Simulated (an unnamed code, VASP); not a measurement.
# Cross-check of SnSeS between VASP and the unnamed code

Aim: how closely do two programs agree when they are given the same cell, functional and k mesh? The cell is taken from a series of runs on this material, whose earlier steps may have relaxed, scaled, displaced or heated it; both programs get it as it stands.

Method: plane waves, with VASP 6.6.1 beside it; PBEsol, in the unnamed code.

## 1. Set-up

The cell holds 3 atoms: 1 Sn, 1 S and 1 Se. Cell: a = 3.762 Å, b = 3.762 Å, c = 30.000 Å, α = 90.0°, β = 90.0°, γ = 120.0°. Vacuum lies along c.

## 2. The unnamed code: zone-centre phonons, PBEsol, pair 1

The unnamed code runs on its PAW soft_1 files.

Second derivatives magnify differences that forces hide, and they need a tight electronic threshold.

Input file input.yaml:

```yaml
crystal:
  lattice:
    - [3.761777539, 0.0, 0.0]
    - [-1.8808887695, 3.2577949121, 0.0]
    - [0.0, 0.0, 30.0]
  atoms:
    - { symbol: Sn, position: [0.0, 0.0, 0.333923009] }
    - { symbol: S, position: [0.3333333333, 0.6666666667, 0.3819394936] }
    - { symbol: Se, position: [0.6666666667, 0.3333333333, 0.2808041643] }
  periodic: [true, true, false]
kpoints:
  mp_grid: { grid: [9, 9, 1] }
hamiltonian:
  xc: pbesol
  pseudopotentials: { kind: paw, paw: { folder: soft_1 }, xc_functional: pbe }
scf:
  occupations: { method: fixed }
output:
  eigenvalues: true
phonons:
  method: dfpt
```

Command:

```
> dft run input.yaml --threads 8 --pin off --max-ram 16384MiB --backend cpu --events-out ev --progress --plain --runs-dir out
```

Numbers of over 12 decimals in the logs are rounded to 6 here.

The log of the run:

```text
Engine: dft, aarch64-unknown-linux-gnu
Pseudopotentials: kind: paw
Pseudopotential: Sn, paw, valence charge 14, recommended cutoff 420 eV (normal), soft_1/Sn.paw
Pseudopotential: S, paw, valence charge 6, recommended cutoff 420 eV (normal), soft_1/S.paw
Pseudopotential: Se, paw, valence charge 16, recommended cutoff 420 eV (normal), soft_1/Se.paw
Functional definition: PBEsol
  exchange = pbesol_x
  correlation = pbesol_c
Crystal: 3 atoms, lattice volume = 367.653 Å³
Basis set: ecut = 420 eV, 7217 PW (Γ), exchange–correlation on 54×54×432 points (8 copies of the dense FFT grid, shifted against one another)
Bands: 22, of which v1, the nominal top of the filled ones, is band 18 counted from 1 (17 counted from 0)
Symmetry: 6 space group operations
k-points: 25 of 81 (irreducible under 2 space group operations, time reversal used)
Non-local potential: Sn, projectors of the file, l = 0: 2, l = 1: 2, l = 2: 2, l = 3: 1
Non-local potential: S, projectors of the file, l = 0: 2, l = 1: 2, l = 2: 1
Non-local potential: Se, projectors of the file, l = 0: 2, l = 1: 2, l = 2: 3, l = 3: 1
PAW form: soft (Blöchl's): semilocal exchange-correlation on the pseudo side does not see the compensation charge
PAW frozen core: Sn, regenerated for the run's functional, and the local potential with it (the file was generated under x = pbe(κ = 0.804, μ = 0.219515), c = pbe(β = 0.066725))
PAW frozen core: S, regenerated for the run's functional, and the local potential with it (the file was generated under x = pbe(κ = 0.804, μ = 0.219515), c = pbe(β = 0.066725))
PAW frozen core: Se, regenerated for the run's functional, and the local potential with it (the file was generated under x = pbe(κ = 0.804, μ = 0.219515), c = pbe(β = 0.066725))
PAW one-centre angular grid: Sn, 590 points (default); XC on 64 Gauss nodes
PAW one-centre angular grid: S, 110 points (default); XC on 64 Gauss nodes
PAW one-centre angular grid: Se, 590 points (default); XC on 64 Gauss nodes
Initial density: superposition of atomic densities (neutral atoms: chi_scale 0, normalization atom)
Initial wavefunctions: pseudopotential atomic-orbital guess
Functional: x = pbesol(κ = 0.804, μ = 0.123457), c = pbesol(β = 0.046)
SCF iter   1: F=—  HF=-12260.409564 eV  |F-HF|=—  |Δ(HF+E_count)|=         —  Δρ=1.50e-2  dr2=1.29e0  ethr=3.10e-3  ⟨swp⟩=7.5  Hψ=2922  notcnv=0  defer=44
preconditioner: auto → none  [insulator: Δε(μ)=1.321 eV  Ē_g=15.341 eV  n_scr=16 (ndim 8)  ℏωp=9.9 eV  f_vac=0.769  ε∞_Penn≈1.4]
SCF iter   2: F=—  HF=-12260.121740 eV  |F-HF|=—  |Δ(HF+E_count)|=   2.88e-1  Δρ=7.98e-3  dr2=7.12e-1  ethr=3.10e-3  ⟨swp⟩=5.0  Hψ=1487  notcnv=0  defer=41
SCF iter   3: F=—  HF=-12260.212505 eV  |F-HF|=—  |Δ(HF+E_count)|=   9.08e-2  Δρ=7.12e-3  dr2=1.78e0  ethr=1.98e-3  ⟨swp⟩=5.5  Hψ=1079  notcnv=0  defer=49  recentre
SCF iter   4: F=—  HF=-12260.030738 eV  |F-HF|=—  |Δ(HF+E_count)|=   1.82e-1  Δρ=4.04e-3  dr2=1.41e-1  ethr=1.98e-3  ⟨swp⟩=4.8  Hψ=1065  notcnv=0  defer=50
SCF iter   5: F=—  HF=-12260.016755 eV  |F-HF|=—  |Δ(HF+E_count)|=   1.40e-2  Δρ=1.61e-3  dr2=7.22e-3  ethr=3.93e-4  ⟨swp⟩=3.3  Hψ=792  notcnv=0  defer=50
SCF iter   6: F=—  HF=-12260.016754 eV  |F-HF|=—  |Δ(HF+E_count)|=   1.03e-7  Δρ=2.49e-4  dr2=2.92e-4  ethr=2.00e-5  ⟨swp⟩=4.9  Hψ=1254  notcnv=0  defer=50
SCF iter   7: F=—  HF=-12260.016686 eV  |F-HF|=—  |Δ(HF+E_count)|=   6.87e-5  Δρ=7.67e-5  dr2=4.38e-5  ethr=8.12e-7  ⟨swp⟩=2.8  Hψ=1129  notcnv=0  defer=50
SCF iter   8: F=—  HF=-12260.016684 eV  |F-HF|=—  |Δ(HF+E_count)|=   1.87e-6  Δρ=2.83e-5  dr2=4.49e-6  ethr=1.22e-7  ⟨swp⟩=3.6  Hψ=946  notcnv=0  defer=50
SCF iter   9: F=—  HF=-12260.016683 eV  |F-HF|=—  |Δ(HF+E_count)|=   5.04e-7  Δρ=7.82e-6  dr2=1.29e-7  ethr=1.25e-8  ⟨swp⟩=2.6  Hψ=1144  notcnv=0  defer=50
SCF iter  10: F=—  HF=-12260.016728 eV  |F-HF|=—  |Δ(HF+E_count)|=   4.48e-5  Δρ=2.46e-6  dr2=1.46e-8  ethr=3.58e-10  ⟨swp⟩=3.4  Hψ=1206  notcnv=0  defer=50
SCF iter  11: F=—  HF=-12260.016728 eV  |F-HF|=—  |Δ(HF+E_count)|=   1.25e-9  Δρ=4.57e-7  dr2=6.15e-10  ethr=4.06e-11  ⟨swp⟩=3.0  Hψ=1028  notcnv=0  defer=50
SCF iter  12: F=—  HF=-12260.016728 eV  |F-HF|=—  |Δ(HF+E_count)|=  1.80e-10  Δρ=1.14e-7  dr2=1.78e-10  ethr=1.00e-12  ⟨swp⟩=25.1  Hψ=6080  notcnv=0
SCF iter  13: F=-12260.016728 eV  HF=-12260.016728 eV  |F-HF|=2.55e-11  |Δ(HF+E_count)|=  9.09e-12  Δρ=5.23e-8  dr2=1.96e-11  ethr=1.00e-12  ⟨swp⟩=9.7  Hψ=2988  notcnv=0
SCF 1 converged in 13 iterations: F = -12260.016728 eV  dr2 = 1.96e-11
  greatest PAW one-centre occupation: 1.000 electrons in one spin orbital (limit 2), on the Se atom at site 2 (counted from 0), in its partial waves of l = 2
DFPT response loops at Γ: preconditioner auto → none (the input reference at scf.mixing.eps_inf says where Resta's filter doesn't serve); β = 0.50; Broyden in place of MSR1
SCF converged after 13 iterations
Free energy (F): -12260.016728 eV
Harris-Foulkes:  -12260.016728 eV  (|F-HF|=2.55e-11)
Internal energy: -12260.016728 eV  (E = F + TS)
E sigma→0 (E₀):  -12260.016728 eV
Fermi energy:    -6.282443 eV
--- Per-component energies (eV) ---
  E_band       = -981.584885
  E_kinetic    = 384.091327
  E_local      = -62189.701574  (includes V_loc(G=0)·N_el)
  E_nonlocal   = -171.025232
  E_hartree    = 30886.255531
  E_xc         = -295.947331
  E_vxc        = -251.684116  (∫ρ·V_xc dr)
  E_paw        = -6976.748494  (= ΣΔE_a)
  E_vpaw       = -525.776510  (= ΣTr[D̂ρ^β])
  E_aug_tail   = -0.000088  (compensation charges beyond the density's cutoff)
  E_ewald      = 26101.703892
  E_core_change = 1.355241  (= ΣΔE_core)
  E_smearing   = -0.000000  (= −TS)
  E_closure    = -0.000000  (closes the sum)
  Σ components = -12260.016728   (vs F -12260.016728, Δ=0.00e0)
--- Band table (eV; the first three rows and the last of 25) ---
  k-point 0: bands = [... 14 lower, -7.1882, -7.1882, -6.2824, -6.2824, -4.5594, -3.0811, -1.4957, -1.4957]
  k-point 1: bands = [... 14 lower, -7.4601, -7.2807, -6.9843, -6.2918, -4.0506, -2.4511, -1.6026, -1.2020]
  k-point 2: bands = [... 14 lower, -8.0066, -7.9899, -7.1306, -6.3976, -4.1138, -2.0926, -0.7177, -0.6228]
  k-point 24: bands = [... 14 lower, -9.5542, -8.4517, -7.5180, -6.7484, -4.0589, -1.2234, -0.4952, -0.1352]
--- Phonons (Γ-DFPT): 6 representative perturbations + reference, on 25 of 81 k-points (Σ response iterations 29) ---
  k mesh reduced under 2 symmetry operations, with k and −k counted as one. Each operation leaves every solved perturbation unchanged. A smaller set is not used because it would not reduce the number of displacements times k-points to solve
  ASR residual: 1.047e-4 → 0.000e0 eV/Å²; symmetrization residual: 1.145e-5 eV/Å²
  ASR residual per site (eV/Å²): 9.18e-5 3.17e-5 1.05e-4
  Γ frequencies (cm⁻¹): 0.00 0.00 0.00 132.63 132.63 183.91 183.91 217.67 318.27
  non-analytic LO–TO correction: not included (Born effective charges unavailable; polar crystals: no LO–TO splitting at Γ)
```

Elapsed: 24 s, on 8 threads of Arm Neoverse V2, shared host; peak memory 1.4 GiB.

In the SCF lines HF is the Harris–Foulkes energy and dr2 the Hartree energy of the density residual, in eV; the loop may stop once dr2 is under the threshold and the program's other checks hold. Hψ counts applications of the Hamiltonian.

(Part 1 of 3 ends here.)

[Lines on the potential files, build, host, timing and source positions are cut from VASP's logs without a mark.]

[Logs are printed without paths, hosts, clocks, repeated set-up lines and the standing remarks that a program may print on its own settings, such as how far it seeks lower states.]

[Hosts, paths, dates, database ids (printed as entryN), source tags and the programs' standing remarks are cut or masked in the printed files.]

[VASP runs that did not converge can be left out without a line of their own.]
